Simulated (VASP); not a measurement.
# TaRu in VASP: a series of runs

The runs below take TaRu through single point, with r2SCAN.

Everything below comes from runs of VASP 6.6.1. Logs are shortened: lines on timing, memory, paths and dates and some standing lists are left out, and cuts for length are marked.

## Step 1: The cell of the first run

The cell holds a slab with vacuum, 6 atoms: a = 3.053 Å, b = 3.389 Å, c = 13.633 Å, α = 90.00°, β = 90.00°, γ = 90.00°.

## Step 2: Single point, r2SCAN

POSCAR

```
TaRu
1.0
    3.0530000000      0.0000000000      0.0000000000
    0.0000000000      3.3890000000      0.0000000000
    0.0000000000      0.0000000000     13.6325000000
Ta Ru
3 3
Direct
    0.5000000000      0.5000000000      0.3320374106
    0.5000000000      0.5000000000      0.5559875298
    0.5000000000      0.5000000000      0.7799376490
    0.0000000000      0.0000000000      0.2200623510
    0.0000000000      0.0000000000      0.4440124702
    0.0000000000      0.0000000000      0.6679625894
```

INCAR.step1

```
PREC     = Accurate       # precision mode
ENCUT    = 440            # plane-wave cutoff, eV
ISMEAR   = 1              # smearing method
SIGMA    = 0.1            # smearing width, eV
LREAL    = False          # projectors in reciprocal space
LASPH    = True           # aspherical terms in the spheres
NELM     = 120            # most SCF steps
LDIPOL   = True         
IDIPOL   = 3            
DIPOL    = 0.5 0.5 0.500
NBANDS   = 46             # bands
GGA      = PE             # functional
ALGO     = Normal         # electronic algorithm
EDIFF    = 1E-5           # SCF threshold, eV
LWAVE    = True           # write WAVECAR
LCHARG   = False          # write CHGCAR
GGA_COMPAT= False        
NELMDL   = -8
```

INCAR.step2

```
PREC     = Accurate       # precision mode
ENCUT    = 440            # plane-wave cutoff, eV
EDIFF    = 1E-6           # SCF threshold, eV
ISMEAR   = 1              # smearing method
SIGMA    = 0.1            # smearing width, eV
LREAL    = False          # projectors in reciprocal space
LASPH    = True           # aspherical terms in the spheres
NELM     = 120            # most SCF steps
ALGO     = Normal         # electronic algorithm
ISIF     = 2              # what is computed and relaxed
LWAVE    = False          # write WAVECAR
LCHARG   = False          # write CHGCAR
LDIPOL   = True         
IDIPOL   = 3            
DIPOL    = 0.5 0.5 0.500
METAGGA  = R2SCAN         # meta-GGA
LMIXTAU  = True         
NBANDS   = 46             # bands
ISTART   = 1            
GGA_COMPAT= False
```

KPOINTS

```
Automatic mesh
0
Gamma
  6 5 1
```

Potentials or basis: VASP PAW PBE potentials, release 64 (Ta_pv, Ru_pv).

The run is started by

```sh
$ cat potpaw_PBE.64/Ta_pv/POTCAR potpaw_PBE.64/Ru_pv/POTCAR > POTCAR
$ cp INCAR.step1 INCAR
$ mpirun -np 1 vasp_std > vasp.out
$ cp INCAR.step2 INCAR
$ mpirun -np 1 vasp_std > vasp.out
```

OUTCAR:

```text
PREC = Accurate
   ENCUT = 440
   EDIFF = 1E-6
   ISMEAR = 1
   LREAL = False
   LASPH = True
   NELM = 120
   ISIF = 2
   METAGGA = R2SCAN
   ISTART = 1

 ion  position               nearest neighbor table
   1  0.500  0.500  0.332-   4 2.74   5 2.74   4 2.74   5 2.74   4 2.74   5 2.74   4 2.74   5 2.74
                             2 3.05
   2  0.500  0.500  0.556-   5 2.74   6 2.74   5 2.74   6 2.74   5 2.74   6 2.74   5 2.74   6 2.74
                             1 3.05   3 3.05
   3  0.500  0.500  0.780-   6 2.74   6 2.74   6 2.74   6 2.74   2 3.05
   4  0.000  0.000  0.220-   1 2.74   1 2.74   1 2.74   1 2.74   5 3.05
   5  0.000  0.000  0.444-   1 2.74   2 2.74   1 2.74   2 2.74   1 2.74   2 2.74   1 2.74   2 2.74
                             4 3.05   6 3.05
   6  0.000  0.000  0.668-   2 2.74   3 2.74   2 2.74   3 2.74   2 2.74   3 2.74   2 2.74   3 2.74
                             5 3.05

  LATTYP: Found a simple orthorhombic cell.
 ALAT       =     3.0530000000
 B/A-ratio  =     1.1100556829
 C/A-ratio  =     4.4652800524

  Lattice vectors:

 A1 = (   3.0530000000,   0.0000000000,   0.0000000000)
 A2 = (   0.0000000000,   3.3890000000,   0.0000000000)
 A3 = (   0.0000000000,   0.0000000000,  13.6325000000)

Analysis of symmetry for initial positions (statically):
=====================================================================
 Subroutine PRICEL returns:
 Original cell was already a primitive cell.

 Routine SETGRP: Setting up the symmetry group for a
 simple orthorhombic supercell.

 Subroutine GETGRP returns: Found  4 space group operations
 (whereof  4 operations were pure point group operations)
 out of a pool of  8 trial point group operations.

The static configuration has the point symmetry C_2v.

Analysis of symmetry for dynamics (positions and initial velocities):
=====================================================================
 Subroutine PRICEL returns:
 Original cell was already a primitive cell.

 Routine SETGRP: Setting up the symmetry group for a
 simple orthorhombic supercell.

 Subroutine GETGRP returns: Found  4 space group operations
 (whereof  4 operations were pure point group operations)
 out of a pool of  8 trial point group operations.

The dynamic configuration has the point symmetry C_2v.

 Subroutine INISYM returns: Found  4 space group operations
 (whereof  4 operations are pure point group operations),
 and found     1 'primitive' translations

----------------------------------------------------------------------------------------

                                     Primitive cell

  volume of cell :     141.0503
[... 97 lines left out ...]
   EMIN   =  10.00;   EMAX   =-10.00  energy-range for DOS
   EFERMI =   0.00;   METHOD = LEGACY
   ISMEAR =     1;   SIGMA  =   0.10  broadening in eV -4-tet -1-fermi 0-gaus
   EFERMI_NEDOS =   21; number of points for ismear=-14 and -15
   IALGO  =     38    algorithm
   IMIX   =      4    mixing-type and parameters
     AMIX     =   0.40;   BMIX     =  1.00
     AMIX_MAG =   1.60;   BMIX_MAG =  1.00
  volume/ion in A,a.u.               =      23.51       158.64
  Fermi-wavevector in a.u.,A,eV,Ry     =   1.326286  2.506318 23.933130  1.759035
  Thomas-Fermi vector in A             =   2.455684
   LORBIT       =      0    0 simple, 1 ext, 2 COOP (PROOUT), +10 PAW based schemes
   METAGGA = R2SCAN    functional components
   LHFCALC =     F    Hartree Fock is set to
   AEXX    =    0.0000 exact exchange contribution
   IVDW    =     0    specifies the selected vdW correction
   LEPSILON=     F    determine dielectric tensor
   LRPA    =     F    only Hartree local field effects (RPA)
 non-spin polarized calculation
 Methfessel and Paxton  Order N= 1 SIGMA  =   0.10
  energy-cutoff  :      440.00
  volume of cell :      141.05
 maximum number of plane-waves:      2982
 NGX is ok and might be reduce to    24
   NGX = 11   NGY = 11   NGZ = 47

 dipolmoment           0.000000      0.000000     -0.001792 electrons x Angstroem

 number of electron      75.0000000 magnetization

 dipolmoment           0.000000      0.000000      0.005855 electrons x Angstroem

 Free energy of the ion-electron system (eV)
  ---------------------------------------------------
  ext. energy  EPLUGINS =         0.00000000
  ---------------------------------------------------
  free energy    TOTEN  =      -219.82158435 eV

  energy without entropy =     -219.81022330  energy(sigma->0) =     -219.81779733

 E-fermi :   4.9354     XC(G=0): -11.1326

 val. band max:        4.9351208409   @ k =   0.3333   0.4000   0.0000
 cond. band min:       4.9455967694   @ k =   0.0000   0.2000   0.0000
 fundamental gap:      0.0104759284
 Fermi energy:         4.9353917660

 k-point     1 :       0.0000    0.0000    0.0000
  band No.  band energies     occupation
      1     -39.5589      2.00000
      2     -39.5209      2.00000
      3     -39.4718      2.00000
      4     -39.4146      2.00000
      5     -39.3179      2.00000
      6     -39.2976      2.00000
[... 577 lines left out ...]
     45       7.1522      0.00000
     46       7.3359      0.00000

------------------------ aborting loop because EDIFF is reached ----------------------------------------

 vacuum level on the upper side and lower side of the slab       (xc-potential included)        -2.861        -2.781

  FORCE on cell =-STRESS in cart. coord.  units (eV):
  Direction    XX          YY          ZZ          XY          YZ          ZX
  --------------------------------------------------------------------------------------
  -------------------------------------------------------------------------------------
  Total       -7.2097114     -8.9714415     -7.7375703      0.0000000      0.0000000      0.0000000
  in kB      -81.8944710   -101.9058072    -87.8903731      0.0000000      0.0000000      0.0000000
  external PRESSURE =     -90.5635504 kB  Pullay stress =       0.0000000 kB

 VOLUME and BASIS-vectors are now :
 -----------------------------------------------------------------------------
  energy-cutoff  :      440.00
  volume of cell :      141.05
      direct lattice vectors                 reciprocal lattice vectors
     3.053000000  0.000000000  0.000000000     0.327546675  0.000000000  0.000000000
     0.000000000  3.389000000  0.000000000     0.000000000  0.295072293  0.000000000
     0.000000000  0.000000000 13.632500000     0.000000000  0.000000000  0.073354117

 POSITION                                       TOTAL-FORCE (eV/Angst)
 -----------------------------------------------------------------------------------
      1.52650      1.69450      4.52650         0.000000      0.000000     -3.401547
      1.52650      1.69450      7.57950         0.000000      0.000000      1.006278
      1.52650      1.69450     10.63250         0.000000      0.000000     -1.391674
      0.00000      0.00000      3.00000         0.000000      0.000000      3.085576
      0.00000      0.00000      6.05300         0.000000      0.000000     -0.145935
      0.00000      0.00000      9.10600         0.000000      0.000000      0.847303
 -----------------------------------------------------------------------------------
    total drift:                                0.000000     -0.000000      0.004296

  FREE ENERGIE OF THE ION-ELECTRON SYSTEM (eV)
  ---------------------------------------------------
  free  energy   TOTEN  =      -219.8215843459 eV

  energy  without entropy=     -219.8102232998  energy(sigma->0) =     -219.81779733

 vacuum level on the upper side and lower side of the slab         6.316         6.390
```

OSZICAR.step1:

```text
N       E                     dE             d eps       ncg     rms          rms(c)
DAV:   1     0.770221519152E+03    0.77022E+03   -0.41014E+04  1224   0.145E+03
DAV:   2    -0.327293130516E+02   -0.80295E+03   -0.78425E+03  1178   0.474E+02
DAV:   3    -0.648181390380E+02   -0.32089E+02   -0.30963E+02  1416   0.873E+01
[... 17 lines left out ...]
DAV:  21    -0.610453421364E+02    0.18585E-02   -0.51642E-03  1422   0.290E-01    0.241E-01
DAV:  22    -0.610457596843E+02   -0.41755E-03   -0.46280E-03  1392   0.218E-01    0.242E-01
DAV:  23    -0.610447583036E+02    0.10014E-02   -0.35948E-03  1470   0.199E-01    0.415E-02
DAV:  24    -0.610447746820E+02   -0.16378E-04   -0.15646E-04  1228   0.507E-02    0.367E-02
DAV:  25    -0.610447594038E+02    0.15278E-04   -0.43554E-05  1016   0.243E-02    0.235E-02
DAV:  26    -0.610447525407E+02    0.68631E-05   -0.72010E-05  1000   0.290E-02
   1 F= -.61044753E+02 E0= -.61042254E+02  d E =-.749688E-02
```

Run time: 2.8 min. Hardware: 1 thread of Intel Xeon 6975P-C (Granite Rapids), shared host; peak memory 0.25 GiB.

Results:

- Free energy: -219.8216 eV
- Largest force: 3.402 eV/Å
- Band gap on the k mesh: zero (an odd number of electrons rules out a gap without spin polarisation)

Forces on the atoms (eV/Å):
```
Ta   0.000  0.000 -3.402
Ta   0.000  0.000  1.006
Ta   0.000  0.000 -1.392
Ru   0.000  0.000  3.086
Ru   0.000  0.000 -0.146
Ru   0.000  0.000  0.847
```

Levels at points of the mesh, in eV from the Fermi level:
```
           k point  band 34  band 35  band 36  band 37  band 38  band 39  band 40  band 41  band 42  band 43
(0.00, 0.00, 0.00)    -1.56    -1.49    -0.79    -0.51    -0.45    -0.08    -0.02     0.23     0.70     1.09
(0.50, 0.00, 0.00)    -1.32    -0.92    -0.48     0.03     0.53     0.81     0.95     1.15     1.18     1.74
```

Caveat: the k points lie up to 0.37 Å⁻¹ apart, too coarse for converged energies and pressures of a metal; the PAW data sets were made with another functional, which shifts forces and pressure a little; spin-orbit coupling is left out, which moves the levels of the heavy elements.

## Step 3: Single point, r2SCAN

This run uses another cell than the first one.

POSCAR

```
TaRu
1.0
    3.0530000000      0.0000000000      0.0000000000
    0.0000000000      3.3890000000      0.0000000000
    0.0000000000      0.0000000000     15.6325000000
Ta Ru
3 3
Direct
    0.5000000000      0.5000000000      0.3535263074
    0.5000000000      0.5000000000      0.5488245642
    0.5000000000      0.5000000000      0.7441228210
    0.0000000000      0.0000000000      0.2558771790
    0.0000000000      0.0000000000      0.4511754358
    0.0000000000      0.0000000000      0.6464736926
```

INCAR.step1

```
SYSTEM = TaRu
  PREC = Accurate
  ENCUT = 440
  ISMEAR = 1
  SIGMA = 0.1
  LREAL = .FALSE.
  LASPH = .TRUE.
  NELM = 120
  LDIPOL = .TRUE.
  IDIPOL = 3
  DIPOL = 0.5 0.5 0.500
  NBANDS = 46
  GGA = PE
  ALGO = Normal
  EDIFF = 1E-5
  LWAVE = .TRUE.
  LCHARG = .FALSE.
  GGA_COMPAT = .FALSE.
  NELMDL = -8
```

INCAR.step2

```
SYSTEM = TaRu
  PREC = Accurate
  ENCUT = 440
  EDIFF = 1E-6
  ISMEAR = 1
  SIGMA = 0.1
  LREAL = .FALSE.
  LASPH = .TRUE.
  NELM = 120
  ALGO = Normal
  ISIF = 2
  LWAVE = .FALSE.
  LCHARG = .TRUE.
  LDIPOL = .TRUE.
  IDIPOL = 3
  DIPOL = 0.5 0.5 0.500
  METAGGA = R2SCAN
  LMIXTAU = .TRUE.
  LELF = .TRUE.
  LVHAR = .TRUE.
  LVACPOTAV = .TRUE.
  NBANDS = 46
  ISTART = 1
  GGA_COMPAT = .FALSE.
```

KPOINTS

```
regular mesh
0
G
  6 5 1
  0 0 0
```

Potentials or basis: VASP PAW PBE potentials, release 64 (Ta_pv, Ru_pv).

The run is started by

```sh
$ cat potpaw_PBE.64/Ta_pv/POTCAR potpaw_PBE.64/Ru_pv/POTCAR > POTCAR
$ cp INCAR.step1 INCAR
$ mpirun -np 1 vasp_std > vasp.out
$ cp INCAR.step2 INCAR
$ mpirun -np 1 vasp_std > vasp.out
```

Run time: 3.4 min. Hardware: 1 thread of Intel Xeon 6975P-C (Granite Rapids), shared host; peak memory 0.27 GiB.

Results (log left out):

```yaml
Free_energy: -219.7619 eV
Largest_force: 3.400 eV/Å
Band_gap_on_the_k_mesh: zero (an odd number of electrons rules out a gap without spin polarisation)
```

Forces on the atoms (eV/Å):
```
Ta   0.000  0.000 -3.400
Ta   0.000  0.000  1.037
Ta   0.000  0.000 -1.488
Ru   0.000  0.000  3.146
Ru   0.000  0.000 -0.143
Ru   0.000  0.000  0.848
```

Levels at points of the mesh, in eV from the Fermi level:
| k point | band 34 | band 35 | band 36 | band 37 | band 38 | band 39 | band 40 | band 41 | band 42 | band 43 |
| --- | --- | --- | --- | --- | --- | --- | --- | --- | --- | --- |
| (0.00, 0.00, 0.00) | -1.57 | -1.49 | -0.81 | -0.47 | -0.29 | -0.19 | -0.03 | 0.02 | 0.70 | 1.09 |
| (0.50, 0.00, 0.00) | -1.33 | -0.94 | -0.46 | 0.00 | 0.53 | 0.81 | 0.94 | 1.15 | 1.17 | 1.72 |

Caveat: the k points lie up to 0.37 Å⁻¹ apart, too coarse for converged energies and pressures of a metal; the PAW data sets were made with another functional, which shifts forces and pressure a little; spin-orbit coupling is left out, which moves the levels of the heavy elements.

## Step 4: Single point, r2SCAN

This run uses another cell than the first one.

POSCAR

```
TaRu
1.0
    3.0530000000      0.0000000000      0.0000000000
    0.0000000000      3.3890000000      0.0000000000
    0.0000000000      0.0000000000     17.6325000000
Ta Ru
3 3
Direct
    0.5000000000      0.5000000000      0.3701403658
    0.5000000000      0.5000000000      0.5432865447
    0.5000000000      0.5000000000      0.7164327237
    0.0000000000      0.0000000000      0.2835672763
    0.0000000000      0.0000000000      0.4567134553
    0.0000000000      0.0000000000      0.6298596342
```

INCAR.step1

```
ALGO     = Normal         # electronic algorithm
DIPOL    = 0.5 0.5 0.500
EDIFF    = 1E-5           # SCF threshold, eV
ENCUT    = 440            # plane-wave cutoff, eV
GGA      = PE             # functional
GGA_COMPAT= False        
IDIPOL   = 3            
ISMEAR   = 1              # smearing method
LASPH    = True           # aspherical terms in the spheres
LCHARG   = False          # write CHGCAR
LDIPOL   = True         
LREAL    = False          # projectors in reciprocal space
LWAVE    = True           # write WAVECAR
NBANDS   = 46             # bands
NELM     = 120            # most SCF steps
NELMDL   = -8           
PREC     = Accurate       # precision mode
SIGMA    = 0.1            # smearing width, eV
```

INCAR.step2

```
ALGO     = Normal         # electronic algorithm
DIPOL    = 0.5 0.5 0.500
EDIFF    = 1E-6           # SCF threshold, eV
ENCUT    = 440            # plane-wave cutoff, eV
GGA_COMPAT= False        
IDIPOL   = 3            
ISIF     = 2              # what is computed and relaxed
ISMEAR   = 1              # smearing method
ISTART   = 1            
LASPH    = True           # aspherical terms in the spheres
LCHARG   = False          # write CHGCAR
LDIPOL   = True         
LMIXTAU  = True         
LREAL    = False          # projectors in reciprocal space
LWAVE    = False          # write WAVECAR
METAGGA  = R2SCAN         # meta-GGA
NBANDS   = 46             # bands
NELM     = 120            # most SCF steps
PREC     = Accurate       # precision mode
SIGMA    = 0.1            # smearing width, eV
```

KPOINTS

```
k-points
0
Gamma
  6 5 1
```

The run is started by

```sh
$ cat potpaw_PBE.64/Ta_pv/POTCAR potpaw_PBE.64/Ru_pv/POTCAR > POTCAR
$ cp INCAR.step1 INCAR
$ mpirun -np 1 vasp_std > vasp.out
$ cp INCAR.step2 INCAR
$ mpirun -np 1 vasp_std > vasp.out
```

Wall time 3.7 min (1 thread of Intel Xeon 6975P-C (Granite Rapids), shared host); peak memory 0.31 GiB.

Results (log left out):

| Property | Result |
| --- | --- |
| Free energy | -219.7577 eV |
| Largest force | 3.400 eV/Å |
| Band gap on the k mesh | zero (an odd number of electrons rules out a gap without spin polarisation) |

Forces in eV/Å, atoms in the order of the input:
```
Ta   0.000  0.000 -3.400
Ta   0.000  0.000  1.043
Ta   0.000  0.000 -1.492
Ru   0.000  0.000  3.145
Ru   0.000  0.000 -0.145
Ru   0.000  0.000  0.849
```

Levels at points of the mesh, in eV from the Fermi level:
```
           k point  band 36  band 37  band 38  band 39  band 40  band 41
(0.00, 0.00, 0.00)    -0.81    -0.47    -0.30    -0.16    -0.02     0.01
(0.50, 0.00, 0.00)    -0.46     0.00     0.53     0.81     0.95     1.15
```

Caveat: the k points lie up to 0.37 Å⁻¹ apart, too coarse for converged energies and pressures of a metal; the PAW data sets were made with another functional, which shifts forces and pressure a little; spin-orbit coupling is left out, which moves the levels of the heavy elements.

(Continued in part 2 of 2.)

The «fundamental gap» in VASP's log is the distance between the sampled levels on either side of the Fermi energy, which even a metal has on a finite mesh.

Checking the settings:

The output of one of the VASP runs behind these results (TaRu, r2SCAN, 6×5×1 mesh) holds a warning:

```
The minimum charge density times volume of the cell along the axis
of the dipole correction is larger 1E-1, which could mean that your
workfunction is not accurate as there is no field free region in
your cell. Please consider either increasing the size of your cell
along the dipole correction (vacuum dimension) or perhaps
increasing the precision of your calculation.
```

The vacuum is too thin. The density hasn't died away where the dipole correction puts its step in the potential, so the correction isn't reliable.

The run was repeated with 8 Å more vacuum around the slab, and nothing else changed.

The warning no longer appears.

|  | first run | second run |
| --- | --- | --- |
| dipole moment along the normal (e·Å) | 0.006 | 0.034 |
| energy per atom, σ → 0 (eV) | -36.6363 | -36.6253 |
| largest force on an atom (eV/Å) | 3.402 | 3.401 |

With the change the energy per atom rises by 0.0110 eV and the dipole moment rises by 0.028 e·Å. As far as this setting goes, the second run's values are the better ones. The other settings are as before, and weren't tested. The second run is a new one, and none of those above.

Both runs used VASP 6.6.1, the later one in a build with local bug fixes that don't change this comparison. The second took 8.5 min on one core of an Intel Xeon Platinum 8259CL, on a shared host.
